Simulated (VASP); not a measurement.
Write the native input for VASP 6.6.1 that does the following.

- Task: single point
- Functional: LDA
- Potentials or basis: VASP PAW LDA potentials, release 64 (S, Mg_sv)
- Cutoff: 600 eV
- k mesh: 9 × 9 × 9
- Occupations: fermi-dirac, width 0.05 eV
- Spin: no spin polarisation
- Dipole correction: no
- Further INCAR settings: ALGO = Normal; EDIFF = 1e-06; NBANDS = 15

The structure of MgS (Niningerite) lies in POSCAR:

```
MgS
1.0
    0.0000000000      2.5485401997      2.5485401997
    2.5485401997      0.0000000000      2.5485401997
    2.5485401997      2.5485401997      0.0000000000
S Mg
1 1
Direct
    0.5000000000      0.5000000000      0.5000000000
    0.0000000000      0.0000000000      0.0000000000
```

One way to write it, as run:

INCAR

```
PREC = Accurate ; ENCUT = 600
EDIFF = 1E-6 ; ISMEAR = -1
SIGMA = 0.05 ; LREAL = F
LASPH = T ; NELM = 120
ALGO = Normal ; ISIF = 2
LWAVE = F ; LCHARG = F
NBANDS = 15 ; GGA_COMPAT = F
```

KPOINTS

```
regular mesh
0
Gamma
  9 9 9
```

Potentials or basis: VASP PAW LDA potentials, release 64 (S, Mg_sv).

Command:

```console
$ cat potpaw_LDA.64/S/POTCAR potpaw_LDA.64/Mg_sv/POTCAR > POTCAR
$ mpirun -np 1 vasp_std > vasp.out
```

Results of the run:

| Quantity | Value |
| --- | --- |
| Pressure | 1.6 GPa |
| Band gap on the k mesh | 2.86 eV, indirect (least direct gap 4.02 eV) |

Caveat: the cutoff is under 1.25 times the usual one of these potentials, so pressure, stress and relaxed cells hold a basis-set (Pulay) error.

It took 16 s on 1 thread of Intel(R) Xeon(R) Platinum 8375C CPU @ 2.90GHz (Ice Lake), on a shared host, peak memory 0.15 GiB.

Follow-up:

There is a fault in the input of the VASP run above. ENCUT = 600 eV leaves little margin over the default cutoff (ENMAX) of the Mg_sv potential. An incomplete basis shows most in the stress, where it acts as a false pressure (Pulay stress), and so also in a relaxed cell. The usual choice for stresses is about 1.3 times the largest ENMAX.

The run was repeated with this line in the INCAR, and nothing else changed:

```
ENCUT = 650
```

|  | first run | second run |
| --- | --- | --- |
| pressure (GPa) | 1.65 | 1.50 |
| gap on the k mesh (eV) | 2.86 | 2.85 |

Here the changes are small in absolute terms, which could only be known by checking.

Both runs used VASP 6.6.1, the later one in a build with local bug fixes that don't change this comparison. The second took 7.4 s on one core of an Intel Xeon 6975P-C, on a shared host.
